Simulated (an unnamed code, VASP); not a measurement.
# Cross-check of WS2 (Tungstenite) between VASP and the unnamed code, part 2 of 2

Wanted: the spread between two codes on one cell, functional and k mesh. The cell is taken from a series of runs on this material, whose earlier steps may have relaxed, scaled, displaced or heated it; both programs get it as it stands.

VASP 6.6.1 and the unnamed code.

So far: The structure; VASP: G0W0 gap, PBE0.

## 3. The unnamed code: G0W0 gap, PBE0

Level of this step: the unnamed code beside VASP: G0W0 on Kohn-Sham DFT, plane waves, PBE0 (unnamed code).

The unnamed code runs on its PAW soft_1 files.

The same cell, functional and mesh now go to the unnamed code, which takes its cutoff from its data sets.

Contents of input.yaml:

```yaml
crystal:
  lattice:
    - [3.1532, 0.0, 0.0]
    - [-1.5766, 2.7307513032, 0.0]
    - [0.0, 0.0, 12.323]
  atoms:
    - { symbol: W, position: [0.3333333333, 0.6666666667, 0.25] }
    - { symbol: W, position: [0.6666666667, 0.3333333333, 0.75] }
    - { symbol: S, position: [0.3333333333, 0.6666666667, 0.6225] }
    - { symbol: S, position: [0.6666666667, 0.3333333333, 0.1225] }
    - { symbol: S, position: [0.3333333333, 0.6666666667, 0.8775] }
    - { symbol: S, position: [0.6666666667, 0.3333333333, 0.3775] }
kpoints:
  mp_grid: { grid: [6, 6, 2] }
hamiltonian:
  xc: pbe0
  pseudopotentials: { kind: paw, paw: { folder: soft_1 } }
scf:
  occupations: { method: fixed }
gw:
  n_empty_bands: 240
  ecut_chi: 100
  qp_bands: [v2, c2]
  qp_kpoints: band_edges
  screening: { model: contour_deformation }
```

On the command line:

```console
> dft run input.yaml --threads 3 --pin off --max-ram 92160MiB --backend cuda --events-out ev --progress --plain --runs-dir out --devices 1 --max-vram 13GiB
```

Numbers of over 12 decimals in the logs are rounded to 6 here.

Output:

```text
GPUs: using 1 of 1 available (devices: 1).
Engine: dft, x86_64-unknown-linux-gnu
Pseudopotentials: kind: paw
Pseudopotential: W, paw, valence charge 14, recommended cutoff 420 eV (normal), soft_1/W.paw
Pseudopotential: S, paw, valence charge 6, recommended cutoff 420 eV (normal), soft_1/S.paw
Functional definition: PBE0
  parameter a = 0.25
  parameter kappa = 0.804
  parameter beta = 0.066725
  exchange = (1 - a)*pbe_x(kappa = kappa, mu = beta*pi^2/3) + a*exact_x
  correlation = pbe_c(beta = beta)
davidson cushion auto → on  (no smearing: the cushion is to keep the highest requested band from converging to the state above it; pin scf.eigensolver.cushion to override)
device memory: the entry about to start is reckoned to put 1.1 GiB on a device that reports 39.8 GiB free (of which the cap on the GPU budget leaves the run 13.0 GiB)
GPU FFT provider: cuFFT
GPU libraries: cuBLAS 13.8.2, cuFFT 12.4.0, cuSOLVER 12.3.4
Crystal: 6 atoms, lattice volume = 106.108 Å³
Basis set: ecut = 420 eV, 2057 PW (Γ)
Bands: 32, of which v1, the nominal top of the filled ones, is band 26 counted from 1 (25 counted from 0)
Symmetry: 24 space group operations
Space group: P63/mmc (ITA 194), of the structure as read, at distance tolerance 4.7e-5 Å
k-points: 14 of 72
Non-local potential: W, projectors of the file, l = 0: 3, l = 1: 2, l = 2: 2, l = 3: 1
Non-local potential: S, projectors of the file, l = 0: 2, l = 1: 2, l = 2: 1
PAW form: soft (Blöchl's): semilocal exchange-correlation on the pseudo side does not see the compensation charge
PAW frozen core: W, regenerated for the run's functional, and the local potential with it (the file was generated under x = pbe(κ = 0.804, μ = 0.219515), c = pbe(β = 0.066725))
PAW frozen core: S, regenerated for the run's functional, and the local potential with it (the file was generated under x = pbe(κ = 0.804, μ = 0.219515), c = pbe(β = 0.066725))
PAW one-centre angular grid: W, 590 points (default); XC on 64 Gauss nodes
PAW one-centre angular grid: S, 110 points (default); XC on 64 Gauss nodes
Initial density: superposition of atomic densities (chi_scale 0.1, normalization cell, long waves kept (reshape's long-wave potential 0.03 eV rms))
Initial wavefunctions: pseudopotential atomic-orbital guess
GPU buffer pool allocated for 51840 grid points (all kernels)
GPU transforms: local potential and band sums: pruned to the plane-wave sphere, on 24×24×90
Functional: x = pbe(κ = 0.804, μ = 0.219515), c = pbe(β = 0.066725), warm-up for x = 0.75 pbe(κ = 0.804, μ = 0.219515) + 0.25 exact, c = pbe(β = 0.066725)
SCF iter   1: F=—  HF=-24385.687044 eV  |F-HF|=—  |Δ(HF+E_count)|=         —  Δρ=4.26e-2  dr2=2.84e0  ethr=1.00e-1  ⟨swp⟩=3.9  Hψ=1368  notcnv=0
preconditioner: auto → none  [insulator: Δε(μ)=0.938 eV  Ē_g=8.666 eV  n_scr=26 (ndim 8)  ℏωp=21.6 eV  f_vac=0.001]
SCF iter   2: F=—  HF=-24385.151162 eV  |F-HF|=—  |Δ(HF+E_count)|=   5.36e-1  Δρ=2.36e-2  dr2=1.43e0  ethr=5.46e-3  ⟨swp⟩=3.9  Hψ=1294  notcnv=0  defer=2
SCF iter   3: F=—  HF=-24385.138838 eV  |F-HF|=—  |Δ(HF+E_count)|=   1.23e-2  Δρ=2.07e-2  dr2=1.36e0  ethr=2.74e-3  ⟨swp⟩=3.9  Hψ=1203  notcnv=0  defer=1
iter 4 solved again at ethr=1.38e-4 eV; its pass at ethr=2.62e-3 eV (dr2=7.19e-2 eV) is discarded
SCF iter   4: F=—  HF=-24384.932651 eV  |F-HF|=—  |Δ(HF+E_count)|=   2.06e-1  Δρ=7.82e-3  dr2=6.86e-2  ethr=1.38e-4  ⟨swp⟩=3.0  Hψ=2079  notcnv=0
SCF iter   5: F=—  HF=-24384.924269 eV  |F-HF|=—  |Δ(HF+E_count)|=   8.38e-3  Δρ=1.36e-3  dr2=1.30e-3  ethr=1.32e-4  ⟨swp⟩=2.9  Hψ=1027  notcnv=0
SCF iter   6: F=-24384.924493 eV  HF=-24384.924501 eV  |F-HF|=7.49e-6  |Δ(HF+E_count)|=   2.32e-4  Δρ=2.17e-4  dr2=3.22e-5  ethr=2.49e-6  ⟨swp⟩=4.0  Hψ=1335  notcnv=0
SCF 1 stopped early in 6 iterations: F = -24384.924493 eV  dr2 = 3.22e-5
  greatest PAW one-centre occupation: 0.999 electrons in one spin orbital (limit 2), on the W atom at site 0 (counted from 0), in its partial waves of l = 0
device memory: the entry about to start is reckoned to put 1.7 GiB (of the 1.8 GiB reckoned in all, the device holds 0.1 GiB already) on a device that reports 39.7 GiB free (of which the cap on the GPU budget leaves the run 12.9 GiB)
GPU FFT provider: cuFFT
GPU libraries: cuBLAS 13.8.2, cuFFT 12.4.0, cuSOLVER 12.3.4
Initial density: handed on by an earlier stage of this run
Initial wavefunctions: those handed on with the density
GPU buffer pool allocated for 51840 grid points (all kernels)
GPU transforms: local potential and band sums: pruned to the plane-wave sphere, on 24×24×90
Functional: x = 0.75 pbe(κ = 0.804, μ = 0.219515) + 0.25 exact, c = pbe(β = 0.066725)
[...]
preconditioner: auto → none  [insulator: Δε(μ)=2.156 eV  Ē_g=10.650 eV  n_scr=26 (ndim 8)  ℏωp=21.6 eV  f_vac=0.014]
SCF iter   2: F=—  HF=-24384.737585 eV  |F-HF|=—  |Δ(HF+E_count)|=   1.32e-6  Δρ=3.12e-5  dr2=1.29e-6  ethr=9.95e-9  ⟨swp⟩=3.4  Hψ=1211  notcnv=0
SCF iter   3: F=—  HF=-24384.737589 eV  |F-HF|=—  |Δ(HF+E_count)|=   3.53e-6  Δρ=1.62e-5  dr2=4.50e-7  ethr=1.23e-9  ⟨swp⟩=3.5  Hψ=1268  notcnv=0
SCF iter   4: F=—  HF=-24384.737589 eV  |F-HF|=—  |Δ(HF+E_count)|=   8.70e-8  Δρ=4.31e-6  dr2=1.07e-7  ethr=7.46e-10  ⟨swp⟩=2.1  Hψ=997  notcnv=0
iter 5 solved again at ethr=4.78e-12 eV; its pass at ethr=1.13e-10 eV (dr2=2.49e-9 eV) is discarded
[...]
Exchange-term sweep: 11 of 14 (spin, k) points
Exchange-term sweep: 12 of 14 (spin, k) points
Exchange-term sweep: 13 of 14 (spin, k) points
Exchange-term sweep: 14 of 14 (spin, k) points
G₀W₀ screening: q 1/14
[... further progress lines ...]
hybrid SCF converged: 2 outer / 11 inner (+6 warm-up), last move |dexx| = 5.13e-6 eV, tail = 1.26e-7 eV
Stability not checked: this state was not tested for a lower state beside it, because the functional holds exact exchange (a hybrid, or Hartree-Fock), whose exchange loop this test does not read (fock_operator; see scf.lower_state_search)
Free energy (F): -24384.737590 eV
Frozen-core exchange: fock
Harris-Foulkes:  -24384.737590 eV  (|F-HF|=2.43e-9)
Internal energy: -24384.737590 eV  (E = F + TS)
E sigma→0 (E₀):  -24384.737590 eV
Fermi energy:    11.073664 eV
--- Per-component energies (eV) ---
  E_band       = -482.887490
  E_kinetic    = 1265.142205
  E_local      = -3383.095157  (includes V_loc(G=0)·N_el)
  E_nonlocal   = 89.806233
  E_hartree    = 1403.203993
  E_xc         = -687.638352
  E_vxc        = -615.157961  (∫ρ·V_xc dr)
  E_exx        = -148.115229  (= α·E_x^exact, valence–valence)
  E_paw        = -19643.045046  (= ΣΔE_a)
  E_vpaw       = -349.764765  (= ΣTr[D̂ρ^β])
  E_aug_tail   = 0.000306  (compensation charges beyond the density's cutoff)
  E_ewald      = -3274.764942
  E_core_change = -6.231600  (= ΣΔE_core)
  E_smearing   = -0.000000  (= −TS)
  E_closure    = -0.000000  (closes the sum)
  Σ components = -24384.737590   (vs F -24384.737590, Δ=0.00e0)
--- Band table (eV; the first three rows and the last of 14) ---
  k-point 0: bands = [... 22 lower, 8.5942, 9.2075, 9.6892, 11.0737, 14.7624, 14.7624, 14.7658]
  k-point 1: bands = [... 22 lower, 8.5629, 8.5629, 10.6909, 10.6909, 14.7480, 14.7480, 14.7480]
  k-point 2: bands = [... 22 lower, 8.3596, 9.2714, 9.6285, 10.1200, 13.9036, 14.3677, 14.6206]
  k-point 13: bands = [... 22 lower, 7.4272, 7.4272, 10.3707, 10.3707, 13.4921, 13.4921, 15.0736]
  guard bands above this table: 3 of the run's 32 bands. The solve was not asked for them (output.publish_guard_bands: true or output.eigenvalues: true publishes all)
--- G₀W₀: contour deformation, 6 samples at zero and on the imaginary axis and 1 off it, 72 q-points, 240 empty bands' worth ---
  eigenvalues of the whole cell's RPA ε∞ on this k-mesh (on a slab, of 1 + 4πα/V) = 4.6389, 9.7904, 9.7904; static W/v taken at q = 0 is 0.108310
  bands read: the sum over 266 bands ends inside a degenerate multiplet in 3 slots, whose members it reads at an even weight; the widest, k=1: bands 265 to 268 (counted from 1) at 2/4 each
  gw.qp_kpoints: band_edges: 10 of 14 stored k-points solved, in 1 pass; an edge of the gap read off the rows below is read off those points alone
    valence top: of the k-points left out ik 6 came nearest to being solved in a further pass, in band 26 (counted from 1, as in the quasiparticle table): it holds the edge there only if its correction is more favourable than any solved in that band by at least 1.728 eV; those differ by 0.092 eV
    conduction bottom: of the k-points left out ik 4 came nearest to being solved in a further pass, in band 27 (counted from 1, as in the quasiparticle table): it holds the edge there only if its correction is more favourable than any solved in that band by at least 0.769 eV; those differ by 0.121 eV
    ik  band        ε_KS         Σx   Σc(E_QP)       V_xc       Z   E_QP_lin       E_QP  E_QP is
     0    25      9.6892   -18.2934     1.0206   -17.6803  0.7953    10.0955    10.0968  root
     0    26     11.0737   -19.5150     0.6354   -19.2780  0.7991    11.4712    11.4720  root
     0    27     14.7624   -13.5735    -4.0005   -17.5441  0.7979    14.7325    14.7325  root
     0    28     14.7624   -13.5735    -4.0005   -17.5441  0.7979    14.7325    14.7325  root
     1    25     10.6909   -19.2150     0.8478   -18.7665  0.7990    11.0892    11.0901  root
     1    26     10.6909   -19.2150     0.8478   -18.7665  0.7990    11.0892    11.0901  root
     1    27     14.7480   -13.5551    -3.9585   -17.4773  0.7970    14.7118    14.7117  root
     1    28     14.7480   -13.5551    -3.9585   -17.4773  0.7970    14.7118    14.7117  root
     2    25      9.6285   -18.8521     1.1077   -18.1822  0.7941    10.0648    10.0663  root
     2    26     10.1200   -19.1900     0.9644   -18.6524  0.7965    10.5455    10.5467  root
     2    27     13.9036   -13.0533    -3.6749   -16.6212  0.8006    13.7967    13.7966  root
     2    28     14.3677   -13.8928    -3.7225   -17.5570  0.7936    14.3094    14.3093  root
     3    25     10.0257   -19.2103     1.0617   -18.5780  0.7961    10.4537    10.4550  root
     3    26     10.0257   -19.2103     1.0617   -18.5780  0.7961    10.4537    10.4550  root
     3    27     14.2209   -13.4051    -3.7725   -17.0849  0.7977    14.1282    14.1281  root
     3    28     14.2209   -13.4051    -3.7725   -17.0849  0.7977    14.1282    14.1281  root
     8    25      9.3034   -19.4531     1.2661   -18.6592  0.7916     9.7738     9.7757  root
     8    26      9.3290   -19.4697     1.2374   -18.7112  0.7912     9.8059     9.8079  root
     8    27     13.2302   -12.7483    -3.5075   -16.1553  0.8068    13.1298    13.1297  root
     8    28     14.1897   -13.9664    -3.8700   -17.7703  0.7956    14.1237    14.1236  root
     9    25      9.3227   -19.4706     1.2506   -18.6950  0.7914     9.7959     9.7978  root
     9    26      9.3227   -19.4706     1.2506   -18.6950  0.7914     9.7959     9.7978  root
     9    27     13.6783   -13.2699    -3.6618   -16.8481  0.8030    13.5948    13.5947  root
     9    28     13.6783   -13.2699    -3.6618   -16.8481  0.8030    13.5948    13.5947  root
[...]
12    25     10.2638   -18.5369     0.6259   -18.2937  0.8012    10.6457    10.6465  root
    12    26     10.4991   -19.0123     0.5640   -18.8426  0.8009    10.8926    10.8935  root
    12    27     13.4919   -15.5556    -3.5631   -19.1325  0.7992    13.5057    13.5057  root
    12    28     13.4919   -15.5556    -3.5631   -19.1325  0.7992    13.5057    13.5057  root
    13    25     10.3707   -18.7282     0.5922   -18.5230  0.8012    10.7568    10.7577  root
    13    26     10.3707   -18.7282     0.5922   -18.5230  0.8012    10.7568    10.7577  root
    13    27     13.4921   -15.5605    -3.5631   -19.1374  0.7992    13.5059    13.5059  root
    13    28     13.4921   -15.5605    -3.5631   -19.1374  0.7992    13.5059    13.5059  root
```

It took 48 s on 1 × NVIDIA H100 80GB HBM3 (shared by up to 6 runs) with 3 threads of AMD EPYC 7R13 (Zen 3), shared host; peak memory 1.7 GiB.

## 4. Differences

Known differences besides the potentials themselves: exact exchange at q = 0 is treated differently, which shows on coarse meshes; VASP keeps PBE cores, the unnamed code makes them for the functional; fixed occupations in the unnamed code, narrow Gaussian smearing in VASP; the cutoff is 420 eV in the unnamed code and 340 eV in VASP; the unnamed code integrates over frequency by contour deformation, VASP on a grid of NOMEGA points; the unnamed code's G0W0 levels solve the quasiparticle equation, VASP's are linearised. Total energies have different zeros and are not compared.

The two programs side by side:

| quantity | unnamed code | VASP | difference |
| --- | --- | --- | --- |
| G0W0 gap on the mesh (eV) | 1.66 | 1.75 | -0.09 |
| Kohn-Sham gap under it (eV) | 2.16 | 2.19 | -0.03 |

## 5. Results

```yaml
difference_in_g0w0_gap_on_the_mesh_g0w0_gap_pbe0: -0.091 eV
```

The difference in G0W0 gap on the mesh is -0.091 eV (G0W0 gap, PBE0). Such differences can come from data sets, numerical settings and the points named under the comparisons, not from the functional's error against experiment.

## Correction: the frequency grid was too coarse

This part doesn't show the input or log of the run discussed here.

The frequency grid of VASP's G0W0 run drew no warning, which doesn't mean that it is fine enough. The input set NOMEGA = 64 and nothing else about the grid, which reaches 255 eV with a spacing of 0.86 eV near 10 eV. A coarse grid also brings a wide broadening, because the default CSHIFT goes as OMEGAMAX/NOMEGA, and that shifts the quasiparticle levels.

The rerun takes more frequencies, sets the end of the grid's dense part (OMEGAMAX), and fixes CSHIFT so that grid and broadening can be tested one at a time. After a fresh ground state and empty bands, the GW step runs with these changes:

```diff
-NOMEGA = 64
+NOMEGA = 384
+MAXMEM = 1400
+OMEGAMAX = 30
+CSHIFT = 0.2
```

MAXMEM only caps each rank's memory. Started by `mpirun -np 16 vasp_std`, it gives these band edges in OUTCAR:

```text
 k-point   1 :       0.0000    0.0000    0.0000
  band No.  KS-energies  QP-energies   sigma(KS)   V_xc(KS)     V^pw_x(r,r')   Z            occupation Imag(sigma)
    ...
     26       7.1867       7.6219     -15.2458     -15.7895     -16.0154       0.8004       2.0000       0.0132
    ...
 k-point   5 :       0.1667    0.1667    0.0000
  band No.  KS-energies  QP-energies   sigma(KS)   V_xc(KS)     V^pw_x(r,r')   Z            occupation Imag(sigma)
    ...
     27       9.3735       9.2995     -13.2824     -13.1908      -9.7938       0.8075       0.0000      -0.0308
```

One finer run alone wouldn't show convergence, so it is part of a series:

| run | NOMEGA | OMEGAMAX (eV) | CSHIFT (eV) | spacing near 10 eV (eV) | gap (eV) |
| --- | --- | --- | --- | --- | --- |
| first run | 64 | default | default | 0.86 | 1.749 |
| the same again | 64 | default | default | 0.86 | 1.749 |
| test | 192 | 30 | 0.4 | 0.30 | 1.687 |
| test | 192 | 30 | 0.2 | 0.30 | 1.681 |
| rerun | 384 | 30 | 0.2 | 0.15 | 1.678 |

Doubling the grid from 192 to 384 points moves the gap by 3 meV. Halving the broadening from 0.4 to 0.2 eV moves it by 7 meV. So the frequency integration is now good to about 0.02 eV. Differences are taken before rounding. The first run was on 8 MPI ranks of Intel Xeon 6975P-C (Granite Rapids), shared host. The new runs used another build of VASP 6.6.1, on 16 MPI ranks of AMD EPYC (Zen 4) in a virtual machine, shared host.

The quasiparticle gap on this mesh is 1.68 eV, not 1.75 eV: the first grid put it 0.07 eV (4 %) too high. The GW correction to the starting gap is -0.51 eV in place of -0.44 eV. Any other number that rests on VASP's first quasiparticle levels is still that of the coarse grid. Convergence in the bands, the response cutoff and the k mesh is a separate matter, which this test doesn't settle.

Beside the unnamed code, whose run is unchanged:

| quantity (eV) | unnamed code | VASP, first | VASP, rerun | difference, first | difference, rerun |
| --- | --- | --- | --- | --- | --- |
| G0W0 gap | 1.66 | 1.75 | 1.68 | -0.09 | -0.02 |

The two programs' G0W0 gaps were 0.09 eV apart, and now are 0.02 eV apart. Most of the first difference came from VASP's frequency grid.

[Lines on the potential files, build, host, timing and source positions are cut from VASP's logs without a mark.]

[Logs are printed without paths, hosts, clocks, repeated set-up lines and the standing remarks that a program may print on its own settings, such as how far it seeks lower states.]

[Hosts, paths, dates, database ids (printed as entryN), source tags and the programs' standing remarks are cut or masked in the printed files.]

[VASP runs that did not converge can be left out without a line of their own.]
